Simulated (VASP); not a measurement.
# Mg2O (Pmm2) in VASP: a series of runs

Runs on Mg2O. Level: PBE. Tasks: single point, relaxation of cell and atoms.

Everything below comes from runs of VASP 6.6.1. Logs are shortened: lines on timing, memory, paths and dates and some standing lists are left out, and cuts for length are marked.

**1. The cell of the first run**

It takes space group Pmm2 (No. 25, orthorhombic). The conventional cell has a = 2.037 Å, b = 3.425 Å, c = 4.153 Å, α = 90.00°, β = 90.00°, γ = 90.00°. Mg (site symmetry mm2) has 4 Mg at 2.02 to 2.04 Å and 2 O at 2.03 to 2.13 Å within 2.7 Å. Mg (site symmetry mm2) has 2 O at 2.02 Å and 4 Mg at 2.02 to 2.04 Å within 2.7 Å. O (site symmetry mm2) has 4 Mg at 2.02 to 2.13 Å and 2 O at 2.04 Å within 2.7 Å.

**2. Single point, PBE, collinear spin, ferromagnetic start**

INCAR

```
SYSTEM = Mg2O
PREC = Accurate
ENCUT = 520
EDIFF = 1E-6
ISMEAR = 0
SIGMA = 0.1
LREAL = .False.
LASPH = .True.
NELM = 150
ALGO = Normal
ISIF = 2
LWAVE = .False.
LCHARG = .False.
ISPIN = 2
MAGMOM = 0 0 1
LORBIT = 11
GGA = PE
NBANDS = 16
```

KPOINTS

```
Automatic mesh
0
Gamma
  8 6 4
  0 0 0
```

POSCAR

```
Mg2O
1.0
    2.0367538100      0.0000000000      0.0000000000
    0.0000000000      3.4252436300      0.0000000000
    0.0000000000      0.0000000000      4.1531616300
Mg O
2 1
Direct
    0.0000000000      0.0000000000      0.7441455200
    0.0000000000      0.5000000000      0.0000000000
    0.0000000000      0.0000000000      0.2558544800
```

Potentials or basis: VASP PAW PBE potentials, release 64 (Mg, O).

The run is started by

```bash
$ cat potpaw_PBE.64/Mg/POTCAR potpaw_PBE.64/O/POTCAR > POTCAR
$ mpirun -np 1 vasp_std > vasp.out
```

OUTCAR:

```text
SYSTEM = Mg2O
   PREC = Accurate
   ENCUT = 520
   EDIFF = 1E-6
   ISMEAR = 0
   LREAL = .False.
   LASPH = .True.
   NELM = 150
   ISIF = 2
   ISPIN = 2
   LORBIT = 11
   GGA = PE

 ion  position               nearest neighbor table
   1  0.000  0.000  0.744-   2 2.02   2 2.02   3 2.03   3 2.13   2 2.87   2 2.87   2 2.87   2 2.87
                             2 3.53   2 3.53
   2  0.000  0.500  0.000-   1 2.02   3 2.02   1 2.02   3 2.02   1 2.87   1 2.87   1 2.87   1 2.87
                             1 3.53   1 3.53
   3  0.000  0.000  0.256-   2 2.02   2 2.02   1 2.03   1 2.13

  LATTYP: Found a simple orthorhombic cell.
 ALAT       =     2.0367538100
 B/A-ratio  =     1.6817170603
 C/A-ratio  =     2.0391083152

  Lattice vectors:

 A1 = (   2.0367538100,   0.0000000000,   0.0000000000)
 A2 = (   0.0000000000,   3.4252436300,   0.0000000000)
 A3 = (   0.0000000000,   0.0000000000,   4.1531616300)

Analysis of symmetry for initial positions (statically):
=====================================================================
 Subroutine PRICEL returns:
 Original cell was already a primitive cell.

 Routine SETGRP: Setting up the symmetry group for a
 simple orthorhombic supercell.

 Subroutine GETGRP returns: Found  4 space group operations
 (whereof  4 operations were pure point group operations)
 out of a pool of  8 trial point group operations.

The static configuration has the point symmetry C_2v.

Analysis of symmetry for dynamics (positions and initial velocities):
=====================================================================
 Subroutine PRICEL returns:
 Original cell was already a primitive cell.

 Routine SETGRP: Setting up the symmetry group for a
 simple orthorhombic supercell.

 Subroutine GETGRP returns: Found  4 space group operations
 (whereof  4 operations were pure point group operations)
 out of a pool of  8 trial point group operations.

The dynamic configuration has the point symmetry C_2v.

Analysis of structural, dynamic, and magnetic symmetry:
=====================================================================
 Subroutine PRICEL returns:
 Original cell was already a primitive cell.

 Routine SETGRP: Setting up the symmetry group for a
 simple orthorhombic supercell.

 Subroutine GETGRP returns: Found  4 space group operations
 (whereof  4 operations were pure point group operations)
 out of a pool of  8 trial point group operations.

The overall configuration has the point symmetry C_2v.

 Subroutine INISYM returns: Found  4 space group operations
 (whereof  4 operations are pure point group operations),
 and found     1 'primitive' translations

----------------------------------------------------------------------------------------

                                     Primitive cell

  volume of cell :      28.9740

  direct lattice vectors                    reciprocal lattice vectors
     2.036753810  0.000000000  0.000000000     0.490977356  0.000000000  0.000000000
     0.000000000  3.425243630  0.000000000     0.000000000  0.291950036  0.000000000
     0.000000000  0.000000000  4.153161630     0.000000000  0.000000000  0.240780420

  length of vectors
     2.036753810  3.425243630  4.153161630     0.490977356  0.291950036  0.240780420

  position of ions in fractional coordinates (direct lattice)
     0.000000000  0.000000000  0.744145520
     0.000000000  0.500000000  0.000000000
     0.000000000  0.000000000  0.255854480

  ion indices of the primitive-cell ions
   primitive index   ion index
                 1           1
                 2           2
                 3           3

----------------------------------------------------------------------------------------

 KPOINTS: Automatic mesh

Automatic generation of k-mesh.
 Grid dimensions read from file:
 generate k-points for:    8    6    4

 Generating k-lattice:

  Cartesian coordinates                     Fractional coordinates (reciprocal lattice)
     0.061372169  0.000000000  0.000000000     0.125000000  0.000000000  0.000000000
     0.000000000  0.048658339  0.000000000     0.000000000  0.166666667  0.000000000
     0.000000000  0.000000000  0.060195105     0.000000000  0.000000000  0.250000000

  Length of vectors
     0.061372169  0.048658339  0.060195105

  Shift w.r.t. Gamma in fractional coordinates (k-lattice)
     0.000000000  0.000000000  0.000000000

 Subroutine IBZKPT returns following result:
 ===========================================

 Found     60 irreducible k-points:

 Following reciprocal coordinates:
            Coordinates               Weight
  0.000000  0.000000  0.000000      1.000000
  0.125000  0.000000  0.000000      2.000000
  0.250000  0.000000  0.000000      2.000000
  0.375000  0.000000  0.000000      2.000000
  0.500000  0.000000  0.000000      1.000000
  0.000000  0.166667  0.000000      2.000000
[... 16 lines left out ...]
  0.250000  0.000000  0.250000      4.000000
  0.375000  0.000000  0.250000      4.000000
 [... further k-points ...]
   k-points           NKPTS =     60   k-points in BZ     NKDIM =     60   number of bands    NBANDS=     16
   number of dos      NEDOS =    301   number of ions     NIONS =      3
   total plane-waves  NPLWV =  14336
   dimension x,y,z NGX =    16 NGY =   28 NGZ =   32
   dimension x,y,z NGXF=    32 NGYF=   56 NGZF=   64
   ions per type =               2   1
   NGX,Y,Z   is equivalent  to a cutoff of  13.06, 13.59, 12.81 a.u.
   NGXF,Y,Z  is equivalent  to a cutoff of  26.12, 27.18, 25.62 a.u.
 SYSTEM =  Mg2O
   PREC   = accura    normal or accurate (medium, high low for compatibility)
   ISTART =      0    job   : 0-new  1-cont  2-samecut
   ICHARG =      2    charge: 1-file 2-atom 10-const
   ISPIN  =      2    spin polarized calculation?
   LNONCOLLINEAR =      F non collinear calculations
   LSORBIT =      F    spin-orbit coupling
   LASPH  =      T    aspherical Exc in radial PAW
   ENCUT  =  520.0 eV  38.22 Ry    6.18 a.u.   3.79  6.37  7.72*2*pi/ulx,y,z
   NELM   =    150;   NELMIN=  2; NELMDL= -5     # of ELM steps
   EDIFF  = 0.1E-05   stopping-criterion for ELM
   LREAL  =      F    real-space projection
   EDIFFG = 0.1E-04   stopping-criterion for IOM
   NSW    =      0    number of steps for IOM
   IBRION =     -1    ionic relax: 0-MD 1-quasi-New 2-CG
   NFREE  =      0    steps in history (QN), initial steepest desc. (CG)
   ISIF   =      2    stress and relaxation
   ISYM   =      2    0-nonsym 1-usesym 2-fastsym
   POTIM  = 0.5000    time-step for ionic-motion
   TEBEG  =    0.0;   TEEND  =   0.0 temperature during run
   PSTRESS=    0.0 pullay stress
   NELECT =      10.0000    total number of electrons
   NUPDOWN=      -1.0000    fix difference up-down
   EMIN   =  10.00;   EMAX   =-10.00  energy-range for DOS
   EFERMI =   0.00;   METHOD = LEGACY
   ISMEAR =     0;   SIGMA  =   0.10  broadening in eV -4-tet -1-fermi 0-gaus
   EFERMI_NEDOS =   21; number of points for ismear=-14 and -15
   IALGO  =     38    algorithm
   IMIX   =      4    mixing-type and parameters
     AMIX     =   0.40;   BMIX     =  1.00
     AMIX_MAG =   1.60;   BMIX_MAG =  1.00
  volume/ion in A,a.u.               =       9.66        65.18
  Fermi-wavevector in a.u.,A,eV,Ry     =   1.148344  2.170055 17.941910  1.318693
  Thomas-Fermi vector in A             =   2.285019
   LORBIT       =     11    0 simple, 1 ext, 2 COOP (PROOUT), +10 PAW based schemes
   GGA     = PE    functional components
   LHFCALC =     F    Hartree Fock is set to
   AEXX    =    0.0000 exact exchange contribution
   IVDW    =     0    specifies the selected vdW correction
   LEPSILON=     F    determine dielectric tensor
   LRPA    =     F    only Hartree local field effects (RPA)
 spin polarized calculation
 Gauss-broadening in eV      SIGMA  =   0.10
  energy-cutoff  :      520.00
  volume of cell :       28.97
 maximum number of plane-waves:       800
 NGX is ok and might be reduce to    16
   NGX =  7   NGY = 13   NGZ = 15

 number of electron       9.9999998 magnetization       0.0232180

 number of electron      10.0000000 magnetization      -0.0044134

 number of electron      10.0000000 magnetization       0.0023122

 Free energy of the ion-electron system (eV)
  ---------------------------------------------------
  ext. energy  EPLUGINS =         0.00000000
  ---------------------------------------------------
  free energy    TOTEN  =        -1.60663021 eV

  energy without entropy =       -1.60082620  energy(sigma->0) =       -1.60372821

 E-fermi :   7.4991     XC(G=0): -11.1356

 val. band max:        7.4777374714   @ k =   0.2500   0.5000   0.2500
 cond. band min:       7.5057052632   @ k =   0.1250   0.3333   0.2500
 fundamental gap:      0.0279677919
 Fermi energy:         7.4990615432

 spin component 1

 k-point     1 :       0.0000    0.0000    0.0000
  band No.  band energies     occupation
      1     -13.5709      1.00000
      2      -0.3760      1.00000
      3       0.8669      1.00000
      4       1.4688      1.00000
      5       8.5362      0.00000
      6       9.7592      0.00000
[... 8 lines left out ...]
     15      32.5242      0.00000
     16      33.0372      0.00000
[... 420 lines left out ...]
  band No.  band energies     occupation
      1     -10.9342      1.00000
      2       0.7421      1.00000
      3       2.0019      1.00000
      4       3.5682      1.00000
      5       5.8162      1.00000
      6      11.6479      0.00000
[... 8 lines left out ...]
     15      25.3325      0.00000
     16      26.0340      0.00000

 [... further k-points ...]

 spin component 2

 k-point     1 :       0.0000    0.0000    0.0000
  band No.  band energies     occupation
      1     -13.5682      1.00000
      2      -0.3749      1.00000
      3       0.8678      1.00000
      4       1.4699      1.00000
      5       8.5431      0.00000
      6       9.7592      0.00000
[... 8 lines left out ...]
     15      32.5250      0.00000
     16      33.0380      0.00000
[... 420 lines left out ...]
  band No.  band energies     occupation
      1     -10.9313      1.00000
      2       0.7460      1.00000
      3       2.0034      1.00000
      4       3.5695      1.00000
      5       5.8178      1.00000
      6      11.6485      0.00000
[... 8 lines left out ...]
     15      25.3330      0.00000
     16      26.0343      0.00000

 [... further k-points ...]
[... 5 lines left out ...]
  --------------------------------------------------------------------------------------
  -------------------------------------------------------------------------------------
  Total       35.5418526     15.1029040      6.7385783      0.0000000      0.0000000      0.0000000
  in kB     1965.3586107    835.1456203    372.6233165      0.0000000      0.0000000      0.0000000
  external PRESSURE =    1057.7091825 kB  Pullay stress =       0.0000000 kB

 VOLUME and BASIS-vectors are now :
 -----------------------------------------------------------------------------
  energy-cutoff  :      520.00
  volume of cell :       28.97
      direct lattice vectors                 reciprocal lattice vectors
     2.036753810  0.000000000  0.000000000     0.490977356  0.000000000  0.000000000
     0.000000000  3.425243630  0.000000000     0.000000000  0.291950036  0.000000000
     0.000000000  0.000000000  4.153161630     0.000000000  0.000000000  0.240780420

 POSITION                                       TOTAL-FORCE (eV/Angst)
 -----------------------------------------------------------------------------------
      0.00000      0.00000      3.09056         0.000000      0.000000     -6.933224
      0.00000      1.71262      0.00000         0.000000      0.000000      7.434916
      0.00000      0.00000      1.06261         0.000000      0.000000     -0.501692
 -----------------------------------------------------------------------------------
    total drift:                               -0.000000     -0.000000      0.000105

  FREE ENERGIE OF THE ION-ELECTRON SYSTEM (eV)
  ---------------------------------------------------
  free  energy   TOTEN  =        -1.6066302072 eV

  energy  without entropy=       -1.6008262049  energy(sigma->0) =       -1.60372821

 total charge

# of ion       s       p       d       tot
------------------------------------------
    1        0.343   0.305   0.089   0.736
    2        0.332   0.344   0.084   0.760
    3        1.602   3.431   0.000   5.033
--------------------------------------------------
tot          2.277   4.080   0.173   6.529

 magnetization (x)

# of ion       s       p       d       tot
------------------------------------------
    1        0.000   0.000   0.000   0.000
    2       -0.000   0.000   0.000   0.000
    3        0.000   0.002   0.000   0.002
--------------------------------------------------
tot          0.000   0.002   0.000   0.002
```

Wall time 21 s (1 thread of Intel Xeon Platinum 8559C (Emerald Rapids), shared host); peak memory 0.17 GiB.

What came out:

```yaml
Free_energy: -1.6066 eV
Pressure: 105.8 GPa
Largest_force: 7.435 eV/Å
Band_gap_on_the_k_mesh: zero (filled and empty bands overlap)
Net_moment: 0.00 μB per cell
Valence_electrons_inside_the_program's_atomic_spheres: Mg 0.74, 0.76; O 5.03
```

Forces in eV/Å, atoms in the order of the input:
```
Mg   0.000  0.000 -6.933
Mg   0.000  0.000  7.435
O    0.000  0.000 -0.502
```

Stress tensor (GPa, compression positive):
```
196.54   0.00   0.00
  0.00  83.51   0.00
  0.00   0.00  37.26
```

Levels at points of the mesh, in eV from the Fermi level:
Spin up:
| k point | band 1 | band 2 | band 3 | band 4 | band 5 | band 6 | band 7 | band 8 | band 9 | band 10 |
| --- | --- | --- | --- | --- | --- | --- | --- | --- | --- | --- |
| (0.00, 0.00, 0.00) | -21.07 | -7.88 | -6.63 | -6.03 | 1.04 | 2.26 | 3.05 | 4.79 | 6.87 | 8.99 |
| (0.50, 0.00, 0.00) | -17.79 | -7.99 | -4.28 | -3.45 | -0.39 | 3.31 | 5.33 | 5.35 | 8.53 | 11.81 |
| (0.00, 0.50, 0.00) | -20.84 | -8.67 | -7.14 | -3.13 | -2.97 | 1.05 | 2.56 | 6.58 | 9.16 | 13.88 |
| (0.50, 0.50, 0.00) | -17.67 | -7.70 | -4.27 | -4.10 | 0.07 | 2.05 | 5.55 | 6.77 | 6.89 | 7.87 |
| (0.00, 0.00, 0.50) | -20.95 | -9.83 | -5.97 | -3.34 | -0.24 | 1.03 | 2.15 | 5.74 | 7.65 | 11.62 |
| (0.50, 0.00, 0.50) | -17.72 | -7.87 | -4.79 | -3.46 | -1.37 | 4.59 | 5.76 | 6.19 | 9.75 | 11.11 |
| (0.00, 0.50, 0.50) | -20.74 | -8.47 | -8.02 | -4.88 | -0.22 | 1.04 | 3.89 | 5.39 | 10.71 | 11.95 |
| (0.50, 0.50, 0.50) | -17.61 | -7.63 | -4.48 | -4.20 | 0.64 | 0.88 | 4.37 | 4.95 | 9.32 | 9.66 |
Spin down:
| k point | band 1 | band 2 | band 3 | band 4 | band 5 | band 6 | band 7 | band 8 | band 9 | band 10 |
| --- | --- | --- | --- | --- | --- | --- | --- | --- | --- | --- |
| (0.00, 0.00, 0.00) | -21.07 | -7.87 | -6.63 | -6.03 | 1.04 | 2.26 | 3.05 | 4.79 | 6.87 | 8.99 |
| (0.50, 0.00, 0.00) | -17.79 | -7.99 | -4.28 | -3.45 | -0.39 | 3.31 | 5.33 | 5.35 | 8.53 | 11.81 |
| (0.00, 0.50, 0.00) | -20.83 | -8.67 | -7.14 | -3.13 | -2.97 | 1.06 | 2.56 | 6.58 | 9.16 | 13.88 |
| (0.50, 0.50, 0.00) | -17.67 | -7.69 | -4.26 | -4.10 | 0.07 | 2.06 | 5.55 | 6.77 | 6.89 | 7.88 |
| (0.00, 0.00, 0.50) | -20.94 | -9.82 | -5.97 | -3.34 | -0.24 | 1.04 | 2.15 | 5.75 | 7.65 | 11.62 |
| (0.50, 0.00, 0.50) | -17.72 | -7.87 | -4.78 | -3.46 | -1.37 | 4.59 | 5.76 | 6.19 | 9.75 | 11.12 |
| (0.00, 0.50, 0.50) | -20.74 | -8.47 | -8.01 | -4.88 | -0.21 | 1.05 | 3.89 | 5.39 | 10.71 | 11.95 |
| (0.50, 0.50, 0.50) | -17.60 | -7.63 | -4.48 | -4.19 | 0.64 | 0.88 | 4.37 | 4.95 | 9.32 | 9.66 |

Caveat: the k points lie up to 0.39 Å⁻¹ apart; forces of over 1 eV/Å act on the atoms, so gaps and moduli don't describe the material at rest.

[end of part 1 of 2]

The «fundamental gap» in VASP's log is the distance between the sampled levels on either side of the Fermi energy, which even a metal has on a finite mesh.
